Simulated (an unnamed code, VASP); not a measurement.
# Cross-check of InGa2N3 between VASP and the unnamed code, part 2 of 2

One calculation is typed for both programs; each brings its own data sets. How far apart do they land? The cell is taken from a series of runs on this material, whose earlier steps may have relaxed, scaled, displaced or heated it; both programs get it as it stands.

VASP 6.6.1 and the unnamed code.

So far: The starting structure; VASP: G0W0 gap, PBE, DFT+U.

### Step 3. The unnamed code: G0W0 gap, PBE, DFT+U

Level of this step: the unnamed code beside VASP: G0W0 on Kohn-Sham DFT, plane waves, PBE, DFT+U (unnamed code).

The unnamed code runs on its PAW soft_1 files.

The same cell, functional and mesh now go to the unnamed code, which takes its cutoff from its data sets.

File input.yaml:

```yaml
crystal:
  lattice:
    - [5.0043409607, -2.8865205108, 0.0]
    - [5.0043409607, 2.8865205108, 0.0]
    - [0.0, 0.0, 5.390303]
  atoms:
    - { symbol: In, position: [0.325265, 0.674735, 0.989696] }
    - { symbol: In, position: [0.674735, 0.325265, 0.489696] }
    - { symbol: Ga, position: [0.007088, 0.333852, 0.992575] }
    - { symbol: Ga, position: [0.666148, 0.992912, 0.992575] }
    - { symbol: Ga, position: [0.992912, 0.666148, 0.492575] }
    - { symbol: Ga, position: [0.333852, 0.007088, 0.492575] }
    - { symbol: "N", position: [0.026825, 0.333679, 0.358883] }
    - { symbol: "N", position: [0.666321, 0.973175, 0.358883] }
    - { symbol: "N", position: [0.973175, 0.666321, 0.858883] }
    - { symbol: "N", position: [0.333679, 0.026825, 0.858883] }
    - { symbol: "N", position: [0.307445, 0.692555, 0.395389] }
    - { symbol: "N", position: [0.692555, 0.307445, 0.895389] }
kpoints:
  mp_grid: { grid: [3, 3, 2] }
hamiltonian:
  xc: pbe
  hubbard:
    projectors: ortho-atomic
    sites: [{ species: Ga, l: d, u_eff: 5.0 }]
  pseudopotentials: { kind: paw, paw: { folder: soft_1 } }
scf:
  occupations: { method: fixed }
gw:
  n_empty_bands: 649
  ecut_chi: 150.0
  qp_bands: [v4, c4]
  qp_kpoints: band_edges
  screening: { model: contour_deformation }
```

Started as:

```bash
$ dft run input.yaml --threads 2 --pin off --max-ram 92160MiB --backend cuda --events-out ev --progress --plain --runs-dir out --devices 1 --max-vram 13GiB
```

Numbers of over 12 decimals in the logs are rounded to 6 here.

The log of the run:

```text
GPUs: using 1 of 1 available (devices: 1).
Engine: dft, x86_64-unknown-linux-gnu
Pseudopotentials: kind: paw
Pseudopotential: In, paw, valence charge 13, recommended cutoff 420 eV (normal), soft_1/In.paw
Pseudopotential: Ga, paw, valence charge 13, recommended cutoff 420 eV (normal), soft_1/Ga.paw
Pseudopotential: N, paw, valence charge 5, recommended cutoff 420 eV (normal), soft_1/N.paw
Functional definition: PBE
  parameter kappa = 0.804
  parameter beta = 0.066725
  exchange = pbe_x(kappa = kappa, mu = beta*pi^2/3)
  correlation = pbe_c(beta = beta)
device memory: the entry about to start is reckoned to put 2.4 GiB on a device that reports 68.1 GiB free (of which the cap on the GPU budget leaves the run 13.0 GiB)
GPU FFT provider: cuFFT
GPU libraries: cuBLAS 13.8.2, cuFFT 12.4.0, cuSOLVER 12.3.4
Crystal: 12 atoms, lattice volume = 155.727 Å³
Basis set: ecut = 420 eV, 3007 PW (Γ)
Bands: 66, of which v1, the nominal top of the filled ones, is band 54 counted from 1 (53 counted from 0)
Symmetry: 4 space group operations
Space group: Cmc21 (ITA 36), of the structure as read, at distance tolerance 5.4e-5 Å
k-points: 8 of 18
Non-local potential: In, projectors of the file, l = 0: 2, l = 1: 2, l = 2: 2, l = 3: 1
Non-local potential: Ga, projectors of the file, l = 0: 2, l = 1: 2, l = 2: 3, l = 3: 1
Non-local potential: N, projectors of the file, l = 0: 2, l = 1: 2, l = 2: 1
PAW form: soft (Blöchl's): semilocal exchange-correlation on the pseudo side does not see the compensation charge
PAW one-centre angular grid: In, 590 points (default); XC on 64 Gauss nodes
PAW one-centre angular grid: Ga, 590 points (default); XC on 64 Gauss nodes
PAW one-centre angular grid: N, 110 points (default); XC on 64 Gauss nodes
Initial density: superposition of atomic densities (chi_scale 0.1, normalization cell, long waves of neutral atoms under a Hubbard term (reshape's long-wave potential 0.03 eV rms, cloud 2.13 Å wide))
Initial wavefunctions: pseudopotential atomic-orbital guess
GPU buffer pool allocated for 64000 grid points (all kernels)
GPU transforms: local potential and band sums: pruned to the plane-wave sphere, on 40×40×40
Functional: x = pbe(κ = 0.804, μ = 0.219515), c = pbe(β = 0.066725)
SCF iter   1: F=—  HF=-28638.405745 eV  |F-HF|=—  |Δ(HF+E_count)|=         —  Δρ=9.52e-2  dr2=1.41e1  ethr=3.10e-3  ⟨swp⟩=4.9  Hψ=1522  notcnv=0  defer=75
preconditioner: auto → Resta (q_TF=auto, 2.567 Å⁻¹)  ε∞=4.4  [insulator: Δε(μ)=1.738 eV  Ē_g=16.895 eV  n_scr=46 (ndim 8)  ℏωp=30.9 eV  f_vac=0.000  ε∞_Penn≈4.4]
SCF iter   2: F=—  HF=-28635.017838 eV  |F-HF|=—  |Δ(HF+E_count)|=    3.39e0  Δρ=4.10e-2  dr2=1.39e0  ethr=3.10e-3  ⟨swp⟩=2.6  Hψ=845  notcnv=0  defer=70
SCF iter   3: F=—  HF=-28634.815294 eV  |F-HF|=—  |Δ(HF+E_count)|=   2.03e-1  Δρ=1.73e-2  dr2=3.50e-1  ethr=1.29e-3  ⟨swp⟩=2.0  Hψ=501  notcnv=0  defer=80
SCF iter   4: F=—  HF=-28634.768635 eV  |F-HF|=—  |Δ(HF+E_count)|=   4.67e-2  Δρ=2.65e-3  dr2=1.37e-2  ethr=3.24e-4  ⟨swp⟩=2.5  Hψ=782  notcnv=0  defer=80
SCF iter   5: F=—  HF=-28634.770478 eV  |F-HF|=—  |Δ(HF+E_count)|=   1.84e-3  Δρ=2.15e-3  dr2=4.76e-3  ethr=1.27e-5  ⟨swp⟩=2.0  Hψ=933  notcnv=0  defer=80
SCF iter   6: F=—  HF=-28634.772997 eV  |F-HF|=—  |Δ(HF+E_count)|=   2.52e-3  Δρ=9.43e-4  dr2=1.10e-3  ethr=4.40e-6  ⟨swp⟩=2.0  Hψ=933  notcnv=0  defer=80
SCF iter   7: F=—  HF=-28634.773586 eV  |F-HF|=—  |Δ(HF+E_count)|=   5.90e-4  Δρ=2.20e-4  dr2=8.60e-5  ethr=1.01e-6  ⟨swp⟩=2.0  Hψ=772  notcnv=0  defer=80
SCF iter   8: F=—  HF=-28634.773675 eV  |F-HF|=—  |Δ(HF+E_count)|=   8.84e-5  Δρ=1.16e-4  dr2=2.41e-5  ethr=7.96e-8  ⟨swp⟩=2.0  Hψ=794  notcnv=0  defer=53
SCF iter   9: F=—  HF=-28634.773676 eV  |F-HF|=—  |Δ(HF+E_count)|=   1.51e-6  Δρ=3.11e-5  dr2=1.35e-6  ethr=2.23e-8  ⟨swp⟩=3.0  Hψ=917  notcnv=0  defer=62
SCF iter  10: F=-28634.773678 eV  HF=-28634.773678 eV  |F-HF|=6.05e-8  |Δ(HF+E_count)|=   1.39e-6  Δρ=5.68e-6  dr2=4.93e-8  ethr=9.26e-11  ⟨swp⟩=9.6  Hψ=2212  notcnv=0
SCF 1 converged in 10 iterations: F = -28634.773678 eV  dr2 = 4.93e-8
  greatest PAW one-centre occupation: 0.996 electrons in one spin orbital (limit 2), on the Ga atom at site 4 (counted from 0), in its partial waves of l = 2
device memory: the entry about to start is reckoned to put 3.0 GiB on a device that reports 66.5 GiB free (of which the cap on the GPU budget leaves the run 13.0 GiB)
NSCF: frozen V_eff on 8 k-points
the band table was solved once the SCF had ended and its energy, with any forces and stress, was formed, with the checks that follow a solve (1401 applications of the Hamiltonian). They found nothing against the state; the energy, forces and stress were not computed again (output.eigenvalues in the input reference)
device memory: the entry about to start is reckoned to put 6.3 GiB on a device that reports 65.2 GiB free (of which the cap on the GPU budget leaves the run 13.0 GiB)
NSCF: frozen V_eff on 8 k-points
G₀W₀ screening: q 1/8
[... further progress lines ...]
[...]
E_paw        = -17179.234089  (= ΣΔE_a)
  E_vpaw       = -2348.448431  (= ΣTr[D̂ρ^β])
  E_aug_tail   = 0.004690  (compensation charges beyond the density's cutoff)
  E_ewald      = -9101.887418
  E_smearing   = -0.000000  (= −TS)
  E_closure    = -0.000000  (closes the sum)
  Σ components = -28634.773678   (vs F -28634.773678, Δ=0.00e0)
--- Band table (eV; the first three rows and the last of 8) ---
  k-point 0: bands = [... 50 lower, 8.4694, 9.3131, 9.3456, 9.3476, 10.2717, 12.8030, 14.5657, 14.6004, ... 8 higher]
  k-point 1: bands = [... 50 lower, 8.8783, 8.8783, 8.8931, 8.8931, 12.6577, 12.6577, 15.0667, 15.0667, ... 8 higher]
  k-point 2: bands = [... 50 lower, 8.0050, 8.2057, 8.9496, 8.9791, 12.1576, 13.7914, 14.5705, 14.8482, ... 8 higher]
  k-point 7: bands = [... 50 lower, 8.0712, 8.0712, 8.1385, 8.1385, 13.3348, 13.3348, 13.8993, 13.8993, ... 8 higher]
Occupation matrices written to <dir>
--- G₀W₀: contour deformation, 7 samples at zero and on the imaginary axis and 1 off it, 18 q-points, 649 empty bands' worth ---
  eigenvalues of the whole cell's RPA ε∞ on this k-mesh (on a slab, of 1 + 4πα/V) = 15.7655, 15.8253, 15.8644; static W/v taken at q = 0 is 0.063211
  bands read: the sum over 703 bands ends inside a degenerate multiplet in 4 slots, whose members it reads at an even weight; the widest, k=1: bands 703 to 704 (counted from 1) at 1/2 each
  gw.qp_kpoints: band_edges: 7 of 8 stored k-points solved, in 1 pass; an edge of the gap read off the rows below is read off those points alone
    valence top: of the k-points left out ik 5 came nearest to being solved in a further pass, in band 53 (counted from 1, as in the quasiparticle table): it holds the edge there only if its correction is more favourable than any solved in that band by at least 0.913 eV; those differ by 0.113 eV
    conduction bottom: of the k-points left out ik 5 came nearest to being solved in a further pass, in band 57 (counted from 1, as in the quasiparticle table): it holds the edge there only if its correction is more favourable than any solved in that band by at least 3.422 eV; those differ by 0.436 eV
    ik  band        ε_KS         Σx   Σc(E_QP)       V_xc       Z   E_QP_lin       E_QP  E_QP is
     0    51      8.4694   -22.0036     3.1994   -18.3437  0.7077     7.9937     8.0088  root
     0    52      9.3131   -22.7849     3.0827   -19.3157  0.7091     8.9167     8.9266  root
     0    53      9.3456   -22.8683     2.9460   -19.5554  0.7108     8.9702     8.9788  root
     0    54      9.3476   -22.8220     2.9360   -19.5183  0.7109     8.9711     8.9798  root
     0    55     10.2717   -11.5049    -3.5684   -15.3292  0.7447    10.5314    10.5277  root
     0    56     12.8030   -10.1360    -4.5043   -14.9923  0.7506    13.1630    13.1550  root
     0    57     14.5657    -7.0898    -4.3867   -11.5127  0.7588    14.6020    14.6020  root
     0    58     14.6004    -7.2899    -4.4175   -11.7705  0.7568    14.6637    14.6635  root
     1    51      8.8783   -22.4464     3.1091   -18.9156  0.7094     8.4445     8.4566  root
     1    52      8.8783   -22.4464     3.1091   -18.9156  0.7094     8.4445     8.4566  root
     1    53      8.8931   -22.4189     3.1043   -18.8931  0.7094     8.4595     8.4716  root
     1    54      8.8931   -22.4189     3.1043   -18.8931  0.7094     8.4595     8.4716  root
     1    55     12.6577   -11.1176    -4.2051   -15.7031  0.7371    13.0474    13.0381  root
     1    56     12.6577   -11.1176    -4.2051   -15.7031  0.7371    13.0474    13.0381  root
     1    57     15.0667    -9.0512    -4.8668   -14.2800  0.7454    15.4377    15.4287  root
     1    58     15.0667    -9.0512    -4.8668   -14.2800  0.7454    15.4377    15.4287  root
     2    51      8.0050   -21.5016     3.3111   -17.6840  0.7052     7.4789     7.4985  root
     2    52      8.2057   -21.4995     3.2020   -17.8271  0.7051     7.7190     7.7353  root
     2    53      8.9496   -22.4452     3.0620   -18.9713  0.7095     8.5263     8.5377  root
     2    54      8.9791   -22.4356     3.1474   -18.8685  0.7084     8.5474     8.5594  root
     2    55     12.1576   -12.1902    -3.7498   -16.2881  0.7309    12.5134    12.5057  root
     2    56     13.7914   -11.0057    -4.6949   -16.1568  0.7299    14.2625    14.2475  root
     2    57     14.5705   -10.4071    -4.8355   -15.7142  0.7336    15.0584    15.0421  root
     2    58     14.8482    -9.9911    -4.8160   -15.2378  0.7330    15.2914    15.2789  root
[...]
7    51      8.0712   -21.4170     3.2843   -17.6373  0.7048     7.5573     7.5757  root
     7    52      8.0712   -21.4170     3.2843   -17.6373  0.7048     7.5573     7.5757  root
     7    53      8.1385   -21.3096     3.2311   -17.5989  0.7037     7.6418     7.6589  root
     7    54      8.1385   -21.3096     3.2311   -17.5989  0.7037     7.6418     7.6589  root
     7    55     13.3348    -9.4845    -4.4208   -14.1789  0.7443    13.6129    13.6083  root
     7    56     13.3348    -9.4845    -4.4208   -14.1789  0.7443    13.6129    13.6083  root
     7    57     13.8993    -8.8213    -4.4679   -13.5380  0.7487    14.1518    14.1480  root
     7    58     13.8993    -8.8213    -4.4679   -13.5380  0.7487    14.1518    14.1480  root
```

Wall time 26 s (1 × NVIDIA H100 80GB HBM3 (shared by up to 6 runs) with 2 threads of AMD EPYC 7R13 (Zen 3), shared host); peak memory 2 GiB.

Reading the cycles: dr2 is the Hartree energy of the density residual (eV), the measure of convergence; HF is the Harris–Foulkes estimate of the energy, which meets the free energy F at convergence.

### Step 4. Side by side

Known differences besides the potentials themselves: U acts on the PAW sphere in VASP and on atomic orbitals in the unnamed code, so only states and trends compare; fixed occupations in the unnamed code, narrow Gaussian smearing in VASP; the cutoff is 420 eV in the unnamed code and 450 eV in VASP; the unnamed code integrates over frequency by contour deformation, VASP on a grid of NOMEGA points; the unnamed code's G0W0 levels solve the quasiparticle equation, VASP's are linearised. Total energies have different zeros and are not compared.

Both answers:

| quantity | unnamed code | VASP | difference |
| --- | --- | --- | --- |
| G0W0 gap on the mesh (eV) | 1.55 | 1.66 | -0.11 |
| Kohn-Sham gap under it (eV) | 0.92 | 1.12 | -0.20 |

### Step 5. Outcome

```json
{"difference in G0W0 gap on the mesh (G0W0 gap, PBE, DFT+U)": "-0.11 eV"}
```

What this shows: The difference in G0W0 gap on the mesh is -0.11 eV (G0W0 gap, PBE, DFT+U). How closely two codes agree says nothing of how well the functional describes the real material.

[Lines on the potential files, build, host, timing and source positions are cut from VASP's logs without a mark.]

[Logs are printed without paths, hosts, clocks, repeated set-up lines and the standing remarks that a program may print on its own settings, such as how far it seeks lower states.]

[Hosts, paths, dates, database ids (printed as entryN), source tags and the programs' standing remarks are cut or masked in the printed files.]
